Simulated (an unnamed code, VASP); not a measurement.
# Ga2O3 in two plane-wave programs, part 2 of 2

One calculation is typed for both programs; each brings its own data sets. How far apart do they land? The cell is taken from a series of runs on this material, whose earlier steps may have relaxed, scaled, displaced or heated it; both programs get it as it stands.

VASP 6.6.1 and the unnamed code.

So far: Starting point; VASP: G0W0 gap, PBE.

### Step 3. The unnamed code: G0W0 gap, PBE

Level of this step: the unnamed code beside VASP: G0W0 on Kohn-Sham DFT, plane waves, PBE (unnamed code).

The unnamed code runs on its PAW soft_1 files.

The same cell, functional and mesh now go to the unnamed code, which takes its cutoff from its data sets.

input.yaml

```yaml
crystal:
  lattice:
    - [6.22914, -1.548921, 0.0]
    - [6.22914, 1.548921, 0.0]
    - [-1.4137086738, 0.0, 5.630008738]
  atoms:
    - { symbol: Ga, position: [0.0885641352, 0.0885641352, 0.7916537817] }
    - { symbol: Ga, position: [0.9114358648, 0.9114358648, 0.2083462183] }
    - { symbol: Ga, position: [0.6588615459, 0.6588615459, 0.3126338842] }
    - { symbol: Ga, position: [0.3411384541, 0.3411384541, 0.6873661158] }
    - { symbol: O, position: [0.1637950802, 0.1637950802, 0.1081233102] }
    - { symbol: O, position: [0.8362049198, 0.8362049198, 0.8918766898] }
    - { symbol: O, position: [0.1736648546, 0.1736648546, 0.5637741554] }
    - { symbol: O, position: [0.8263351454, 0.8263351454, 0.4362258446] }
    - { symbol: O, position: [0.4966982566, 0.4966982566, 0.2572985802] }
    - { symbol: O, position: [0.5033017434, 0.5033017434, 0.7427014198] }
kpoints:
  mp_grid: { grid: [4, 4, 2] }
hamiltonian:
  xc: pbe
  pseudopotentials: { kind: paw, paw: { folder: soft_1 } }
scf:
  occupations: { method: fixed }
gw:
  n_empty_bands: 392
  ecut_chi: 140
  qp_bands: [v3, c3]
  qp_kpoints: band_edges
  screening: { model: contour_deformation }
```

On the command line:

```
$ dft run input.yaml --threads 2 --pin off --max-ram 73728MiB --backend cuda --events-out ev --progress --plain --runs-dir out --devices 1 --max-vram 13GiB
```

Numbers of over 12 decimals in the logs are rounded to 6 here.

Log:

```text
GPUs: using 1 of 1 available (devices: 1).
Engine: dft, x86_64-unknown-linux-gnu
Pseudopotentials: kind: paw
Pseudopotential: Ga, paw, valence charge 13, recommended cutoff 420 eV (normal), soft_1/Ga.paw
Pseudopotential: O, paw, valence charge 6, recommended cutoff 420 eV (normal), soft_1/O.paw
Functional definition: PBE
  parameter kappa = 0.804
  parameter beta = 0.066725
  exchange = pbe_x(kappa = kappa, mu = beta*pi^2/3)
  correlation = pbe_c(beta = beta)
device memory: the entry about to start is reckoned to put 2.4 GiB on a device that reports 44.3 GiB free (of which the cap on the GPU budget leaves the run 13.0 GiB)
GPU FFT provider: cuFFT
GPU libraries: cuBLAS 13.8.2, cuFFT 12.4.0, cuSOLVER 12.3.4
Crystal: 10 atoms, lattice volume = 108.642 Å³
Basis set: ecut = 420 eV, 2117 PW (Γ)
Bands: 54, of which v1, the nominal top of the filled ones, is band 44 counted from 1 (43 counted from 0)
Symmetry: 4 space group operations
Space group: C2/m (ITA 12), of the structure as read, at distance tolerance 4.8e-5 Å
k-points: 14 of 32
Non-local potential: Ga, projectors of the file, l = 0: 2, l = 1: 2, l = 2: 3, l = 3: 1
Non-local potential: O, projectors of the file, l = 0: 2, l = 1: 2, l = 2: 1
PAW form: soft (Blöchl's): semilocal exchange-correlation on the pseudo side does not see the compensation charge
PAW one-centre angular grid: Ga, 590 points (default); XC on 64 Gauss nodes
PAW one-centre angular grid: O, 110 points (default); XC on 64 Gauss nodes
Initial density: superposition of atomic densities (chi_scale 0.1, normalization cell, long waves kept (reshape's long-wave potential 0.04 eV rms))
Initial wavefunctions: pseudopotential atomic-orbital guess
GPU buffer pool allocated for 81000 grid points (all kernels)
GPU transforms: local potential and band sums: pruned to the plane-wave sphere, on 45×45×40
Functional: x = pbe(κ = 0.804, μ = 0.219515), c = pbe(β = 0.066725)
SCF iter   1: F=—  HF=-18542.547139 eV  |F-HF|=—  |Δ(HF+E_count)|=         —  Δρ=1.19e-1  dr2=7.42e0  ethr=3.10e-3  ⟨swp⟩=4.0  Hψ=2170  notcnv=0  defer=81
preconditioner: auto → Resta (q_TF=auto, 2.634 Å⁻¹)  ε∞=4.2  [insulator: Δε(μ)=2.576 eV  Ē_g=18.579 eV  n_scr=34 (ndim 8)  ℏωp=33.4 eV  f_vac=0.000  ε∞_Penn≈4.2]
SCF iter   2: F=—  HF=-18540.652881 eV  |F-HF|=—  |Δ(HF+E_count)|=    1.89e0  Δρ=5.33e-2  dr2=1.44e0  ethr=3.10e-3  ⟨swp⟩=2.1  Hψ=1477  notcnv=0  defer=86
SCF iter   3: F=—  HF=-18540.137487 eV  |F-HF|=—  |Δ(HF+E_count)|=   5.15e-1  Δρ=1.58e-2  dr2=2.06e-1  ethr=1.64e-3  ⟨swp⟩=3.0  Hψ=1082  notcnv=0  defer=105
SCF iter   4: F=—  HF=-18540.085128 eV  |F-HF|=—  |Δ(HF+E_count)|=   5.24e-2  Δρ=4.76e-3  dr2=1.94e-2  ethr=2.34e-4  ⟨swp⟩=2.0  Hψ=1261  notcnv=0  defer=112
SCF iter   5: F=—  HF=-18540.099443 eV  |F-HF|=—  |Δ(HF+E_count)|=   1.43e-2  Δρ=2.62e-3  dr2=5.32e-3  ethr=2.21e-5  ⟨swp⟩=2.1  Hψ=1313  notcnv=0  defer=112
SCF iter   6: F=—  HF=-18540.101899 eV  |F-HF|=—  |Δ(HF+E_count)|=   2.46e-3  Δρ=3.73e-4  dr2=1.30e-4  ethr=6.05e-6  ⟨swp⟩=2.0  Hψ=1272  notcnv=0  defer=112
SCF iter   7: F=—  HF=-18540.102138 eV  |F-HF|=—  |Δ(HF+E_count)|=   2.39e-4  Δρ=1.46e-4  dr2=1.98e-5  ethr=1.47e-7  ⟨swp⟩=2.0  Hψ=1318  notcnv=0  defer=98
SCF iter   8: F=—  HF=-18540.102148 eV  |F-HF|=—  |Δ(HF+E_count)|=   9.72e-6  Δρ=1.29e-4  dr2=1.33e-5  ethr=2.25e-8  ⟨swp⟩=2.0  Hψ=1362  notcnv=0  defer=55
SCF iter   9: F=—  HF=-18540.102146 eV  |F-HF|=—  |Δ(HF+E_count)|=   2.20e-6  Δρ=2.70e-5  dr2=6.04e-7  ethr=1.51e-8  ⟨swp⟩=2.9  Hψ=1338  notcnv=0  defer=55
SCF iter  10: F=-18540.102146 eV  HF=-18540.102146 eV  |F-HF|=8.35e-9  |Δ(HF+E_count)|=   2.18e-7  Δρ=5.80e-6  dr2=2.83e-8  ethr=1.14e-10  ⟨swp⟩=9.8  Hψ=2975  notcnv=0
SCF 1 converged in 10 iterations: F = -18540.102146 eV  dr2 = 2.83e-8
  greatest PAW one-centre occupation: 0.998 electrons in one spin orbital (limit 2), on the Ga atom at site 3 (counted from 0), in its partial waves of l = 2
device memory: the entry about to start is reckoned to put 3.0 GiB on a device that reports 44.3 GiB free (of which the cap on the GPU budget leaves the run 13.0 GiB)
NSCF: frozen V_eff on 14 k-points
the band table was solved once the SCF had ended and its energy, with any forces and stress, was formed, with the checks that follow a solve (2771 applications of the Hamiltonian). They found nothing against the state; the energy, forces and stress were not computed again (output.eigenvalues in the input reference)
device memory: the entry about to start is reckoned to put 3.3 GiB on a device that reports 44.3 GiB free (of which the cap on the GPU budget leaves the run 13.0 GiB)
NSCF: frozen V_eff on 14 k-points
G₀W₀ screening: q 1/14
[... further progress lines ...]
device memory: the entry about to start is reckoned to put 1.0 GiB on a device that reports 49.0 GiB free (of which the cap on the GPU budget leaves the run 13.0 GiB)
NSCF: frozen V_eff on 1 k-points
[...]
k-point 2: bands = [... 40 lower, 6.6504, 6.9845, 7.1555, 7.6670, 12.1084, 13.7886, 14.2389, 15.2972, ... 6 higher]
  k-point 13: bands = [... 40 lower, 6.9936, 7.0051, 7.0840, 7.6643, 12.4908, 12.6530, 13.5509, 13.7986, ... 6 higher]
--- G₀W₀: contour deformation, 6 samples at zero and on the imaginary axis and 2 off it, 32 q-points, 392 empty bands' worth ---
  eigenvalues of the whole cell's RPA ε∞ on this k-mesh (on a slab, of 1 + 4πα/V) = 4.1373, 4.3694, 4.6955; static W/v taken at q = 0 is 0.217880
  gw.qp_kpoints: band_edges: 13 of 14 stored k-points solved, in 1 pass; an edge of the gap read off the rows below is read off those points alone
    valence top: of the k-points left out ik 11 came nearest to being solved in a further pass, in band 44 (counted from 1, as in the quasiparticle table): it holds the edge there only if its correction is more favourable than any solved in that band by at least 0.603 eV; those differ by 0.120 eV
    conduction bottom: of the k-points left out ik 11 came nearest to being solved in a further pass, in band 45 (counted from 1, as in the quasiparticle table): it holds the edge there only if its correction is more favourable than any solved in that band by at least 4.474 eV; those differ by 0.407 eV
    ik  band        ε_KS         Σx   Σc(E_QP)       V_xc       Z   E_QP_lin       E_QP  E_QP is
     0    42      7.1918   -26.9556     4.9416   -21.1334  0.7504     6.2958     6.3112  root
     0    43      7.3785   -26.9497     4.7111   -21.4040  0.7527     6.5309     6.5440  root
     0    44      7.6874   -27.6872     4.9977   -21.8187  0.7542     6.8025     6.8168  root
     0    45      9.7497   -12.2180    -3.5345   -16.5252  0.8200    10.5291    10.5225  root
     0    46     13.1526   -11.7387    -4.3518   -17.1839  0.8022    14.2672    14.2460  root
     0    47     13.9689   -12.3185    -4.5408   -18.0446  0.7992    15.1799    15.1542  root
     1    42      7.0393   -26.1373     5.0156   -20.1565  0.7494     6.0539     6.0741  root
     1    43      7.1015   -28.0211     4.5249   -22.6564  0.7584     6.2491     6.2618  root
     1    44      7.3665   -26.9530     4.9849   -21.0763  0.7480     6.4582     6.4747  root
     1    45     12.0437   -13.6076    -3.6813   -18.2811  0.8028    13.0500    13.0359  root
     1    46     12.3069   -13.2902    -3.7286   -18.0507  0.7994    13.3544    13.3387  root
     1    47     13.9943   -12.3862    -4.5285   -18.1010  0.7938    15.2083    15.1806  root
     2    42      6.9845   -26.5522     5.0273   -20.5814  0.7468     6.0215     6.0409  root
     2    43      7.1555   -26.7363     5.0292   -20.7808  0.7472     6.2109     6.2292  root
     2    44      7.6670   -27.7418     5.1073   -21.7346  0.7531     6.7515     6.7671  root
     2    45     12.1084   -13.3505    -3.7703   -18.1451  0.8014    13.1480    13.1326  root
     2    46     13.7886   -11.2355    -4.4983   -16.8262  0.8008    14.9027    14.8810  root
     2    47     14.2389   -12.7284    -4.6432   -18.6301  0.7947    15.5281    15.4973  root
     3    42      6.8798   -27.0404     4.8602   -21.2760  0.7529     5.9594     5.9755  root
     3    43      7.1383   -26.8030     5.0725   -20.7867  0.7476     6.1754     6.1944  root
     3    44      7.3859   -27.0106     5.0752   -21.0192  0.7488     6.4522     6.4696  root
     3    45     13.1230   -13.2253    -4.0469   -18.3896  0.7972    14.2609    14.2404  root
     3    46     13.4786   -13.0580    -4.1593   -18.3745  0.7938    14.6595    14.6359  root
     3    47     15.0136   -13.0415    -4.8432   -19.2382  0.7799    16.4090    16.3671  root
[...]
12    46     12.1893   -13.8606    -3.7464   -18.6189  0.7943    13.2131    13.2011  root
    12    47     13.1633    -8.7559    -4.2914   -13.7851  0.8239    13.9087    13.9011  root
    13    42      7.0051   -27.9647     4.5998   -22.5147  0.7570     6.1417     6.1550  root
    13    43      7.0840   -26.9960     4.8052   -21.3207  0.7531     6.1994     6.2140  root
    13    44      7.6643   -27.0631     5.0130   -21.1848  0.7506     6.7845     6.7990  root
    13    45     12.4908   -13.3296    -3.8910   -18.2814  0.8015    13.5687    13.5517  root
    13    46     12.6530   -12.3348    -4.0139   -17.3853  0.8010    13.7075    13.6896  root
    13    47     13.5509   -12.5890    -4.3331   -18.0296  0.7951    14.6818    14.6584  root
```

The job ended after 33 s (1 × NVIDIA H100 80GB HBM3 (shared by up to 6 runs) with 2 threads of AMD EPYC 7R13 (Zen 3), shared host; peak memory 1.7 GiB).

### Step 4. Side by side

Known differences besides the potentials themselves: fixed occupations in the unnamed code, narrow Gaussian smearing in VASP; the cutoff is 420 eV in the unnamed code and 440 eV in VASP; VASP leaves aspherical gradient terms in its spheres out (LASPH is not set), the unnamed code keeps them; the unnamed code integrates over frequency by contour deformation, VASP on a grid of NOMEGA points; the unnamed code's G0W0 levels solve the quasiparticle equation, VASP's are linearised. Total energies have different zeros and are not compared.

Both answers:

| quantity | unnamed code | VASP | difference |
| --- | --- | --- | --- |
| G0W0 gap on the mesh (eV) | 3.71 | 3.74 | -0.04 |
| Kohn-Sham gap under it (eV) | 2.06 | 2.03 | +0.03 |

### Step 5. Outcome

```yaml
difference_in_g0w0_gap_on_the_mesh_g0w0_gap_pbe: -0.039 eV
```

**Reading.** The difference in G0W0 gap on the mesh is -0.039 eV (G0W0 gap, PBE). How closely two codes agree says nothing of how well the functional describes the real material.

[Lines on the potential files, build, host, timing and source positions are cut from VASP's logs without a mark.]

[Logs are printed without paths, hosts, clocks, repeated set-up lines and the standing remarks that a program may print on its own settings, such as how far it seeks lower states.]

[Hosts, paths, dates, database ids (printed as entryN), source tags and the programs' standing remarks are cut or masked in the printed files.]
